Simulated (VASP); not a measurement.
MgSnO2:

```xyz
8
Lattice="7.7211 -0.0503 -0.0121 -0.0252 3.8655 -0.0480 -0.0081 -0.0643 5.2875" Properties=species:S:1:pos:R:3 pbc="T T T"
Mg    7.6341    3.7435    4.8660
Mg    3.9766    0.0177    4.6579
Sn    1.8698    1.8205    0.9524
Sn    5.7953    1.9033    1.2223
O     1.9359   -0.0123    0.0018
O     5.8721   -0.0715    5.0600
O     7.6630    1.6414    5.2531
O     3.7836    1.7213    5.2529
```

The cell was built by a generator and needn't be a form met in nature.

| Quantity | Value |
| --- | --- |
| Program | VASP 6.6.1 |
| Task | relaxation of cell and atoms |
| Functional | PBE |
| Potentials or basis | VASP PAW PBE potentials, release 64 (Mg, Sn_d, O) |
| Cutoff | 520 eV |
| k mesh | 3 × 5 × 4 |
| Occupations | gaussian, width 0.05 eV |
| Spin | no spin polarisation |

At the start: pressure 3.9 GPa; volume 19.72 Å³/atom.

Q: Where does the relaxation end?

A: Over 21 steps the energy falls by 192.1 meV/atom and the volume is 19.84 Å³/atom (+0.6 %); space group Pm (No. 6, to 0.05 Å).

The path:
| step | energy change (eV) | largest force (eV/Å) | pressure (GPa) | volume (Å³) |
| --- | --- | --- | --- | --- |
| 1 | 0.0000 | 3.7180 | 3.86 | 157.78 |
| 2 | -0.9784 | 1.6132 | -4.17 | 168.68 |
| 3 | -1.1222 | 1.7248 | -2.99 | 165.11 |
| 4 | -1.4355 | 0.8615 | 0.39 | 158.09 |
| 5 | -1.4406 | 0.8887 | 0.93 | 157.18 |
| 6 | -1.5150 | 0.3504 | -0.06 | 158.25 |
| 7 | -1.5157 | 0.3850 | -0.07 | 158.36 |
| 8 | -1.5277 | 0.1494 | -0.11 | 158.27 |
| 9 | -1.5295 | 0.1628 | -0.09 | 158.23 |
| 10 | -1.5328 | 0.0834 | 0.16 | 157.93 |
| 11 | -1.5332 | 0.0835 | 0.24 | 157.81 |
| 12 | -1.5348 | 0.0514 | -0.06 | 158.45 |
| 13 | -1.5348 | 0.0562 | -0.15 | 158.55 |
| 14 | -1.5356 | 0.0608 | -0.08 | 158.51 |
| 15 | -1.5357 | 0.0660 | -0.05 | 158.49 |
| 16 | -1.5362 | 0.0448 | 0.10 | 158.30 |
| 17 | -1.5362 | 0.0453 | 0.06 | 158.29 |
| 18 | -1.5362 | 0.0472 | 0.14 | 158.25 |
| 19 | -1.5365 | 0.0375 | 0.06 | 158.41 |
| 20 | -1.5367 | 0.0391 | 0.00 | 158.58 |
| 21 | -1.5371 | 0.0276 | -0.06 | 158.69 |

Final structure:
```cif
data_structure
_symmetry_space_group_name_H-M 'P 1'
_symmetry_Int_Tables_number 1
_cell_length_a 7.8388
_cell_length_b 3.8766
_cell_length_c 5.2235
_cell_angle_alpha 90.287
_cell_angle_beta 88.662
_cell_angle_gamma 90.006
_cell_volume 158.69
loop_
_atom_site_label
_atom_site_type_symbol
_atom_site_fract_x
_atom_site_fract_y
_atom_site_fract_z
_atom_site_occupancy
Mg1 Mg 0.00245 0.99167 0.91036 1
Mg2 Mg 0.50255 0.99093 0.89798 1
Sn1 Sn 0.25109 0.49316 0.20544 1
Sn2 Sn 0.74535 0.49293 0.20434 1
O1 O 0.25174 0.99192 0.99104 1
O2 O 0.75052 0.99169 0.98952 1
O3 O 0.00084 0.49225 0.00545 1
O4 O 0.50076 0.49159 0.99067 1
```

Run time: the PBE cell relaxation behind this (8 atoms in its input) took 12 min on 2 MPI ranks of Intel Xeon Platinum 8259CL (Skylake/Cascade Lake). Launch command: `mpirun -np 2 vasp_std > vasp.out`. The host was shared with other jobs.

A second look at the settings:

The output of the VASP run above holds a warning:

```
You have a (more or less) 'small supercell' and for smaller cells
it is recommended to use the reciprocal-space projection scheme!
The real-space optimization is not efficient for small cells and it
is also less accurate ...
Therefore, set LREAL=.FALSE. in the INCAR file.
```

LREAL = Auto evaluates the projectors on a real-space grid. That approximation is meant to save time in large cells, and LREAL = .FALSE. avoids its error.

The run was repeated with this line in the INCAR, and nothing else changed:

```
LREAL = .FALSE.
```

The warning no longer appears.

|  | first run | second run |
| --- | --- | --- |
| energy per atom, σ → 0 (eV) | -5.5853 | -5.6602 |
| relaxed volume per atom (Å³) | 19.84 | 17.39 |
| gap on the k mesh (eV) | 1.70 | 1.87 |

The two relaxations end in noticeably different cells, so the difference may come largely from reaching another minimum, and not from the setting alone. The second run's values belong to that other cell.

Both runs used VASP 6.6.1, the later one in a build with local bug fixes that don't change this comparison. The second took 49 min on one core of an Intel Xeon 6975P-C, on a shared host.
